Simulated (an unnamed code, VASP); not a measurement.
**Two plane-wave programs on GeSbTe3**

INCAR

```
  PREC = Accurate
  ENCUT = 600
  EDIFF = 1E-7
  ISMEAR = 0
  SIGMA = 0.1
  LREAL = F
  LASPH = T
  NELM = 80
  ALGO = Normal
  ISIF = 3
  LWAVE = F
  LCHARG = F
  GGA = PE
  IBRION = 2
  NSW = 90
  EDIFFG = -0.04
```

The input KPOINTS:

```
regular mesh
0
Gamma
  4 4 2
```

Contents of POSCAR:

```
GeSbTe3
1.0
    4.1538039500      0.0000000000      0.0000000000
    0.0000000000      5.8058455900      0.0000000000
    0.0000000000      0.0000000000      7.5463139100
Ge Sb Te
1 1 3
Direct
    0.0000000000      0.5000000000      0.0000000000
    0.5000000000      0.0000000000      0.0000000000
    0.5000000000      0.0000000000      0.2865190000
    0.5000000000      0.0000000000      0.7134810000
    0.0000000000      0.5000000000      0.5000000000
```

Input for the unnamed code:

```yaml
crystal:
  lattice:
    - [4.15380395, 0.0, 0.0]
    - [0.0, 5.80584559, 0.0]
    - [0.0, 0.0, 7.54631391]
  atoms:
    - { symbol: Ge, position: [0.0, 0.5, 0.0] }
    - { symbol: Sb, position: [0.5, 0.0, 0.0] }
    - { symbol: Te, position: [0.5, 0.0, 0.286519] }
    - { symbol: Te, position: [0.5, 0.0, 0.713481] }
    - { symbol: Te, position: [0.0, 0.5, 0.5] }
basis:
  ecutwfc: 420
kpoints:
  mp_grid: { grid: [4, 4, 2] }
hamiltonian:
  xc: pbe
scf:
  occupations: { method: gaussian, width: 0.1 }
  lower_state_search: "off"
output:
  forces: true
  stress: true
  eigenvalues: true
relax:
  adjacent_minimum: "off"
  f_tol: 0.04
  max_steps: 70
  cell: { stress_tol: 0.4 }
```

Alike in both runs: task relaxation of cell and atoms; functional PBE; k mesh 4 × 4 × 2; occupations gaussian, width 0.1 eV; no spin polarisation.

```csv
,VASP,unnamed code
version,VASP 6.6.1,unnamed code
potentials or method,"VASP PAW PBE potentials, release 64 (Ge_d, Sb, Te), cutoff 600 eV","scalar-relativistic, plane waves, PAW"
valence electrons in the cell,37,77
```

```tsv
	VASP	unnamed code	unnamed code less VASP
gap on the k mesh at the Fermi level, each at its own relaxed structure (eV)	none	none	-
relaxed volume (Å³/atom)	30.94	30.90	-0.037
relaxed length of the cell vector where the two differ most in proportion (Å)	8.867	8.809	-0.0584
```

A gap of «none» marks a metal or a gap that the smearing closes. VASP's potentials hold 37 valence electrons a cell and the unnamed code's 77, so a difference there can come from the potentials and not from the codes.

The k mesh is coarse, so the values compare programs but aren't converged. Spin-orbit coupling is off throughout. Noted on VASP's run: the volume moved by over 15 %; too few bands were computed for a metal, which may touch its energy and stress.

How long it took:

- unnamed code: 122 s of wall time on 1 thread of an Intel Xeon Platinum 8259CL (Skylake/Cascade Lake), started by `dft run input.yaml --threads 1 --pin off --max-ram 2560MiB --backend cpu --events-out ev --progress --plain --runs-dir out`.

Each time is that of a single run on a shared host, so it is rough. The unnamed code's time covers its whole relaxation, of 10 steps. The unnamed code was a development build. These times show the scale of the cost.

A closer look at the VASP input:

The output of the VASP run above holds a warning:

```
Your highest band is occupied at some k-points! Unless you are
performing a calculation for an insulator or semiconductor, without
unoccupied bands, you have included TOO FEW BANDS!! Please increase
the parameter NBANDS in file INCAR to ensure that the highest band
is unoccupied at all k-points. It is always recommended to include
a few unoccupied bands to accelerate the convergence of
molecular-dynamics runs (even for insulators or semiconductors),
since the presence of unoccupied bands improves wavefunction
prediction and helps to suppress 'band-crossings'.
```

With 22 bands the highest one wasn't always empty. A run without an empty band can't tell whether further states should be occupied, and if they should, its results are off.

So the calculation was run again with this line in the INCAR, and nothing else changed:

```
NBANDS = 31
```

The warning no longer appears.

|  | first run | second run |
| --- | --- | --- |
| relaxed volume per atom (Å³) | 30.94 | 30.93 |
| relaxed length of the third cell vector (Å) | 8.867 | 8.864 |

Here the values hardly move, which could only be known by checking.

Both runs used VASP 6.6.1, the later one in a build with local bug fixes.
